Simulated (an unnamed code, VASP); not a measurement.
# SnSe2: VASP beside the unnamed code, part 2 of 2

Aim: how closely do two programs agree when they are given the same cell, functional and k mesh? Of the first pair: The structure shown is the end of the unnamed-code relaxation below.

VASP 6.6.1 and the unnamed code.

So far. Step 4 (Differences): The largest component of a force difference here is 14 meV/Å. A gap on the mesh is an upper bound, since the band edges may lie between its points. Where the cell holds vacuum, a pressure given here is an average over it and none of the material.

## 5. VASP: zone-centre phonons, PBE, pair 2

Level of this step: PBE; plane waves and PAW (Sn_d, Se) (VASP).

Second derivatives magnify differences that forces hide, and they need a tight electronic threshold.

INCAR reads:

```
SYSTEM = SnSe2
PREC = Accurate
ENCUT = 500
EDIFF = 1E-08
NELM = 120
ISMEAR = 0
SIGMA = 0.01
LREAL = .FALSE.
ALGO = Normal
GGA = PE
NBANDS = 19
LORBIT = 11
LWAVE = .FALSE.
LCHARG = .FALSE.
ISIF = 2
LDIPOL = .TRUE.
IDIPOL = 3
DIPOL = 0.5 0.5 0.334
LVHAR = .TRUE.
IBRION = 8
LASPH = .TRUE.
GGA_COMPAT = .FALSE.
EFERMI = MIDGAP
NELMDL = -8
KPAR = 2
```

POSCAR reads:

```
SnSe2
1.0
    3.8683279779      0.0000000000      0.0000000000
   -1.9341639889      3.2495681901      0.0000000000
    0.0000000000      0.0000000000     29.9272000000
Sn Se
1 2
Direct
    0.0000000000      0.0000000000      0.3341441899
    0.3345664922      0.6691329844      0.3880569309
    0.6654335078      0.3308670156      0.2802314489
```

KPOINTS reads:

```
Automatic mesh
0
Gamma
9 9 1
0 0 0
```

Potentials, in the order of the species: Sn_d and Se (PBE family, release 64).

Launch:

```console
mpirun -np 2 vasp_std
```

Numbers of over 12 decimals in the logs are rounded to 6 here.

The program printed:

```text
[... set-up lines as in an earlier step ...]
 entering main loop
       N       E                     dE             d eps       ncg     rms          rms(c)
DAV:   1     0.175940407335E+03    0.17594E+03   -0.10177E+04  1150   0.986E+02
DAV:   2     0.885588494532E+01   -0.16708E+03   -0.16330E+03  1253   0.216E+02
DAV:   3    -0.115124219088E+02   -0.20368E+02   -0.20303E+02  1188   0.874E+01
DAV:   4    -0.121027988540E+02   -0.59038E+00   -0.58968E+00  1307   0.179E+01
[...]
DAV:  26    -0.118397254797E+02   -0.57802E-07    0.14481E-09  1059   0.805E-05    0.264E-05
DAV:  27    -0.118397254941E+02   -0.14464E-07    0.16769E-09   936   0.570E-05    0.724E-06
DAV:  28    -0.118397254991E+02   -0.49431E-08    0.17161E-09   881   0.301E-05
   1 F= -.11839725E+02 E0= -.11839725E+02  d E =0.000000E+00
 Linear response reoptimize wavefunctions to high precision
DAV:   1    -0.118397255014E+02   -0.23661E-08    0.17344E-09   953   0.187E-05
DAV:   2    -0.118397255015E+02   -0.72760E-11    0.17416E-09   720   0.881E-06
[...]
RMM:   9    -0.786855667760E-01   -0.84789E-07    0.51392E-10  2036   0.196E-04    0.345E-05
RMM:  10    -0.786854049567E-01    0.16182E-06    0.35270E-08  1987   0.854E-05    0.915E-06
RMM:  11    -0.786854100157E-01   -0.50590E-08   -0.29217E-08  2072   0.365E-05    0.660E-06
 first order change of Fermi-energy  -0.68568E-01
 force on displaced ion       2 direction 2 :  -0.000  -3.011  -0.192
 Linear response progress:
  Degree of freedom:   6/  6
       N       E                     dE             d eps       ncg     rms          rms(c)
RMM:   1    -0.133919752128E+00   -0.13392E+00   -0.25367E-02  2277   0.174E+00
RMM:   2    -0.109046824145E+00    0.24873E-01   -0.11052E-02  1893   0.540E-01    0.154E-01
RMM:   3    -0.107101636030E+00    0.19452E-02   -0.30502E-03  1744   0.229E-01    0.879E-02
RMM:   4    -0.106814820372E+00    0.28682E-03   -0.24964E-04  1815   0.841E-02    0.366E-02
[...]
RMM:  22    -0.107211713829E+00   -0.65019E-07   -0.25566E-08  1742   0.868E-06    0.313E-07
RMM:  23    -0.107211751144E+00   -0.37314E-07   -0.21201E-08  1642   0.801E-06    0.258E-07
RMM:  24    -0.107211756089E+00   -0.49449E-08   -0.22619E-08  1269   0.684E-06    0.684E-08
 first order change of Fermi-energy   0.46333E+00
 force on displaced ion       2 direction 3 :  -0.000  -0.196 -10.132
 Linear response finished
```

OUTCAR, selected parts (step 5):

```text
  Total        0.4259450      1.5521558      0.0370572      0.0000000      0.0011829      0.0000000
  in kB        1.8140493      6.6104477      0.1578222      0.0000000      0.0050377      0.0000000
  external PRESSURE =       2.8607731 kB  Pullay stress =       0.0000000 kB

 POSITION                                       TOTAL-FORCE (eV/Angst)
 -----------------------------------------------------------------------------------
      0.00000      0.00000     10.00000         0.000000      0.000000      0.000000
      0.00000      2.17439     11.61346         0.000000      0.000342      0.015082
      1.93416      1.07517      8.38654        -0.000000     -0.000342     -0.015082
 -----------------------------------------------------------------------------------
    total drift:                               -0.000000      0.000001      0.000034

[... 2 further parts left out ...]
```

Energies printed during the response cycles are not total energies of the cell.

## 6. The unnamed code: zone-centre phonons, PBE, pair 2

The same cell, functional and mesh now go to the unnamed code, which takes its cutoff from its data sets.

The cell is taken from a series of runs on this material, whose earlier steps may have relaxed, scaled, displaced or heated it; both programs get it as it stands.

input.yaml reads:

```yaml
crystal:
  lattice:
    - [3.8683279779, 0.0, 0.0]
    - [-1.9341639889, 3.2495681901, 0.0]
    - [0.0, 0.0, 29.9272]
  atoms:
    - { symbol: Sn, position: [0.0, 0.0, 0.3341441899] }
    - { symbol: Se, position: [0.3345664922, 0.6691329844, 0.3880569309] }
    - { symbol: Se, position: [0.6654335078, 0.3308670156, 0.2802314489] }
  periodic: [true, true, false]
kpoints:
  mp_grid: { grid: [9, 9, 1] }
hamiltonian:
  xc: pbe
  pseudopotentials: { kind: paw, paw: { folder: soft_1 } }
scf:
  occupations: { method: fixed }
output:
  eigenvalues: true
phonons:
  method: dfpt
```

Launch:

```console
dft run input.yaml --threads 4 --pin off --max-ram 16384MiB --backend cpu --events-out ev --progress --plain --runs-dir out
```

The program printed:

```text
[...]
ASR residual: 1.407e-4 → 0.000e0 eV/Å²; symmetrization residual: 3.756e-5 eV/Å²
  The last average, over the group as it would stand without the narrowing to the FFT grids, took up to 9.105e-6 eV/Å² of the zone centre's force constants
  ASR residual per site (eV/Å²): 1.41e-4 4.50e-5 5.36e-5
  Γ frequencies (cm⁻¹): 0.00 0.00 0.00 104.51 106.89 137.44 146.74 181.54 255.23
  non-analytic LO–TO correction: not included (Born effective charges unavailable; polar crystals: no LO–TO splitting at Γ)
[key lines of the parts left out:]
SCF converged after 10 iterations
Free energy (F): -16963.459746 eV
Fermi energy:    -5.864212 eV
```

Run time: 62 s. Hardware: 4 threads of Arm Neoverse V2, shared host; peak memory 1.3 GiB.

## 7. Comparison

What differs besides the data sets and the points named for the pairs above, as far as they apply: the data sets hold 46 valence electrons in the unnamed code (on its PAW soft_1 files) and 26 in VASP; the cutoff is 420 eV in the unnamed code and 500 eV in VASP. Total energies have different zeros and are not compared.

Compared:

```tsv
quantity	unnamed code	VASP	difference
frequency 1 of the sorted lists (cm⁻¹)	0.0	-42.9	+42.9
```

That frequency is where the two lists differ most. Here are all the zone-centre modes by rising frequency (cm⁻¹; imaginary ones negative). Three are rigid translations and should lie at zero:

```tsv
program	modes
unnamed code	0.0, 0.0, 0.0, 104.5, 106.9, 137.4, 146.7, 181.5, 255.2
VASP	-42.9, -0.3, 0.0, 104.6, 106.9, 138.1, 146.8, 181.9, 250.6
```

Not compared: the zone-centre modes one by one (VASP has an acoustic mode far from zero). Where the cell holds vacuum, a pressure given here is an average over it and none of the material.

## 8. VASP: zone-centre phonons, PBE, pair 3

Second derivatives magnify differences that forces hide, and they need a tight electronic threshold.

INCAR is that of step 5.

POSCAR reads:

```
SnSe2
1.0
    3.8683279779      0.0000000000      0.0000000000
   -1.9341639889      3.2830688931      0.0000000000
    0.0000000000      0.0000000000     29.9272000000
Sn Se
1 2
Direct
    0.0000000000      0.0000000000      0.3341441899
    0.3340096990      0.6680193981      0.3878499292
    0.6659903010      0.3319806019      0.2804384506
```

KPOINTS is that of step 5.

Launch:

```console
mpirun -np 2 vasp_std
```

The program printed:

```text
[... set-up lines as in an earlier step ...]
 entering main loop
       N       E                     dE             d eps       ncg     rms          rms(c)
DAV:   1     0.176551595332E+03    0.17655E+03   -0.10267E+04  1150   0.989E+02
DAV:   2     0.901829662494E+01   -0.16753E+03   -0.16352E+03  1250   0.215E+02
DAV:   3    -0.115712763485E+02   -0.20590E+02   -0.20533E+02  1220   0.865E+01
DAV:   4    -0.121172374850E+02   -0.54596E+00   -0.54524E+00  1289   0.172E+01
[...]
DAV:  26    -0.118528573425E+02   -0.52044E-07    0.14948E-09  1056   0.676E-05    0.198E-05
DAV:  27    -0.118528573550E+02   -0.12517E-07    0.17018E-09   930   0.479E-05    0.586E-06
DAV:  28    -0.118528573601E+02   -0.51014E-08    0.17401E-09   892   0.272E-05
   1 F= -.11852857E+02 E0= -.11852857E+02  d E =0.000000E+00
 Linear response reoptimize wavefunctions to high precision
DAV:   1    -0.118528573622E+02   -0.21555E-08    0.17453E-09   954   0.162E-05
DAV:   2    -0.118528573623E+02   -0.20009E-10    0.17518E-09   722   0.769E-06
[...]
RMM:   9    -0.788953849905E-01   -0.23067E-07    0.30379E-08  2052   0.186E-04    0.276E-05
RMM:  10    -0.788952552182E-01    0.12977E-06    0.63338E-08  2034   0.680E-05    0.857E-06
RMM:  11    -0.788952560449E-01   -0.82668E-09   -0.38599E-08  2032   0.260E-05    0.552E-06
 first order change of Fermi-energy  -0.63813E-01
 force on displaced ion       2 direction 2 :  -0.000  -2.941  -0.132
 Linear response progress:
  Degree of freedom:   6/  6
       N       E                     dE             d eps       ncg     rms          rms(c)
RMM:   1    -0.133006137757E+00   -0.13301E+00   -0.24878E-02  2274   0.172E+00
RMM:   2    -0.108661214864E+00    0.24345E-01   -0.10684E-02  1893   0.530E-01    0.152E-01
RMM:   3    -0.106758775080E+00    0.19024E-02   -0.30161E-03  1741   0.226E-01    0.872E-02
RMM:   4    -0.106476762819E+00    0.28201E-03   -0.24877E-04  1813   0.836E-02    0.364E-02
[...]
RMM:  23    -0.106869025411E+00   -0.39952E-07   -0.88019E-10  1637   0.540E-06    0.255E-07
RMM:  24    -0.106869051275E+00   -0.25864E-07   -0.11644E-08  1541   0.452E-06    0.135E-07
RMM:  25    -0.106869052547E+00   -0.12720E-08   -0.64443E-09  1288   0.384E-06    0.531E-08
 first order change of Fermi-energy   0.44405E+00
 force on displaced ion       2 direction 3 :  -0.000  -0.135  -9.973
 Linear response finished
```

OUTCAR, selected parts (step 8):

```text
  Total        0.2829964      1.0261071      0.0363736      0.0000000      0.0011062      0.0000000
  in kB        1.1929495      4.3254759      0.1533301      0.0000000      0.0046631      0.0000000
  external PRESSURE =       1.8905852 kB  Pullay stress =       0.0000000 kB

 POSITION                                       TOTAL-FORCE (eV/Angst)
 -----------------------------------------------------------------------------------
      0.00000      0.00000     10.00000         0.000000      0.000000      0.000000
     -0.00000      2.19315     11.60726         0.000000      0.000316      0.014959
      1.93416      1.08992      8.39274        -0.000000     -0.000316     -0.014959
 -----------------------------------------------------------------------------------
    total drift:                               -0.000000      0.000001      0.000067

[... 1 part as in an earlier step ...]

[... 1 further part left out ...]
```

## 9. The unnamed code: zone-centre phonons, PBE, pair 3

The same cell, functional and mesh now go to the unnamed code, which takes its cutoff from its data sets.

The cell is taken from a series of runs on this material, whose earlier steps may have relaxed, scaled, displaced or heated it; both programs get it as it stands.

input.yaml, the sections that differ from step 6:

```yaml
crystal:
  lattice:
    - [3.8683279779, 0.0, 0.0]
    - [-1.9341639889, 3.2830688931, 0.0]
    - [0.0, 0.0, 29.9272]
  atoms:
    - { symbol: Sn, position: [0.0, 0.0, 0.3341441899] }
    - { symbol: Se, position: [0.334009699, 0.6680193981, 0.3878499292] }
    - { symbol: Se, position: [0.665990301, 0.3319806019, 0.2804384506] }
  periodic: [true, true, false]
# kpoints, hamiltonian, scf, output, phonons: as in step 6
```

Launch:

```console
dft run input.yaml --threads 4 --pin off --max-ram 16384MiB --backend cpu --events-out ev --progress --plain --runs-dir out
```

The program printed:

```text
[...]
Crystal: 3 atoms, lattice volume = 380.075 Å³
Basis set: ecut = 420 eV, 7437 PW (Γ), exchange–correlation on 54×54×432 points (8 copies of the dense FFT grid, shifted against one another)
Bands: 28, of which v1, the nominal top of the filled ones, is band 23 counted from 1 (22 counted from 0)
Symmetry: 4 space group operations
[...]
k-point 24: bands = [... 19 lower, -9.0831, -8.1006, -7.2095, -6.4443, -3.9416, -1.2705, -0.5015, 0.0901, ... 1 higher]
  ° read free of the cell's end (the report's vacuum.weakly_bound_levels)
[...]
ASR residual: 5.972e-5 → 0.000e0 eV/Å²; symmetrization residual: 4.169e-5 eV/Å²
[...]
ASR residual per site (eV/Å²): 5.97e-5 2.28e-5 2.41e-5
  Γ frequencies (cm⁻¹): 0.00 0.00 0.00 104.44 106.06 137.44 144.10 179.97 252.80
[...]
[key lines of the parts left out:]
SCF converged after 10 iterations
Free energy (F): -16963.472651 eV
Fermi energy:    -5.928379 eV
```

Elapsed: 58 s, on 4 threads of Arm Neoverse V2, shared host; peak memory 1.4 GiB.

## 10. Comparison

What differs besides the data sets and the points named for the pairs above, as far as they apply: the data sets hold 46 valence electrons in the unnamed code (on its PAW soft_1 files) and 26 in VASP. Total energies have different zeros and are not compared.

Compared:

```tsv
quantity	unnamed code	VASP	difference
frequency 1 of the sorted lists (cm⁻¹)	0.0	-42.9	+42.9
```

That frequency is where the two lists differ most. Here are all the zone-centre modes by rising frequency (cm⁻¹; imaginary ones negative). Three are rigid translations and should lie at zero:

```tsv
program	modes
unnamed code	0.0, 0.0, 0.0, 104.4, 106.1, 137.4, 144.1, 180.0, 252.8
VASP	-42.9, -0.4, -0.2, 104.6, 106.3, 138.3, 144.5, 180.4, 248.2
```

Not compared: the zone-centre modes one by one (VASP has an acoustic mode far from zero). Where the cell holds vacuum, a pressure given here is an average over it and none of the material.

## 11. Results

| Property | Result |
| --- | --- |
| difference in gap on the k mesh (single point, PBE) | 0.0018 eV |
| r.m.s. force difference (single point, PBE) | 6.4 meV/Å |
| difference in frequency 1 of the sorted lists (zone-centre phonons, PBE, pair 2) | 43 cm⁻¹ |
| difference in frequency 1 of the sorted lists (zone-centre phonons, PBE, pair 3) | 43 cm⁻¹ |

In words: The r.m.s. force difference is 6.4 meV/Å (single point, PBE), within the 12 meV/Å picked in this series as the mark of a large difference. The data sets hold unlike numbers of valence electrons (46 in the unnamed code and 26 in VASP), so part of the differences may come from the potentials. What causes the difference of the zone-centre phonons, PBE, pair 2 pair stays open here. What causes the difference of the zone-centre phonons, PBE, pair 3 pair stays open here. VASP runs on this material, other cells and data sets included, that failed, so that no pair exists: zone-centre phonons, PBE (timeout). Such differences can come from data sets, numerical settings and the points named under the comparisons, not from the functional's error against experiment.

## Correction: the dipole correction in a response run

The input of VASP's phonon run in step 5 combines linear response (IBRION = 8) with the dipole correction (LDIPOL). VASP doesn't warn of that, but in this version the combination can spoil the modes that move atoms along the normal. The modes show it: a free slab can be moved in any direction at no cost, so three of them must be zero, yet only two lie within 10 cm⁻¹ of zero.

The rerun leaves the dipole correction out. Changes to INCAR:

```diff
-LDIPOL = .TRUE.
-IDIPOL = 3
-DIPOL = 0.5 0.5 0.334
-LVHAR = .TRUE.
-KPAR = 2
+KPAR = 8
```

KPAR shares the k points among the ranks. The runs side by side:

| run | LDIPOL |
| --- | --- |
| first run | on |
| rerun | off |
| finite displacements | on |

The modes in cm⁻¹, with imaginary ones negative and each column sorted, so that a row need not be the same vibration throughout:

| no. | first run | rerun | finite displacements | unnamed code, unchanged |
| --- | --- | --- | --- | --- |
| 1 | -42.9 | -0.3 | -0.3 | 0.0 |
| 2 | -0.3 | -0.1 | 0.0 | 0.0 |
| 3 | 0.0 | 0.0 | 0.0 | 0.0 |
| 4 | 104.6 | 104.6 | 104.6 | 104.5 |
| 5 | 106.9 | 106.9 | 106.9 | 106.9 |
| 6 | 138.1 | 138.1 | 138.1 | 137.4 |
| 7 | 146.8 | 146.8 | 147.0 | 146.7 |
| 8 | 181.9 | 181.8 | 181.8 | 181.5 |
| 9 | 250.6 | 255.9 | 256.2 | 255.2 |

Finite displacements (IBRION = 6) are an independent check, and do work with the dipole correction. Row by row, the rerun and that check differ by at most 0.4 cm⁻¹. The first run was on 2 MPI ranks of Intel Xeon Platinum 8259CL at 2.50GHz (Skylake/Cascade Lake), shared host. The new runs used another build of VASP 6.6.1, on 8 MPI ranks of AMD EPYC (Zen 3) in a virtual machine, shared host.

Other runs of this study shared this setting, and were rerun too (modes are numbered from the lowest):

| run | quantity | first | rerun |
| --- | --- | --- | --- |
| PBE phonon run (step 8) | mode 1 (cm⁻¹) | -42.9 | -0.4 |
|  | mode 9 (cm⁻¹) | 248.2 | 253.5 |

Row by row, the first run and the rerun differ most at no. 1 (-42.9 against -0.3 cm⁻¹) and no. 9 (250.6 against 255.9 cm⁻¹). Row by row, the rerun and the unnamed code differ by at most 0.7 cm⁻¹. The new values replace the first ones. The other numbers above are still those of the first settings.

[Lines on the potential files, build, host, timing and source positions are cut from VASP's logs without a mark.]

[Logs are printed without paths, hosts, clocks, repeated set-up lines and the standing remarks that a program may print on its own settings, such as how far it seeks lower states.]

[Hosts, paths, dates, database ids (printed as entryN), source tags and the programs' standing remarks are cut or masked in the printed files.]

[VASP runs that did not converge can be left out without a line of their own.]
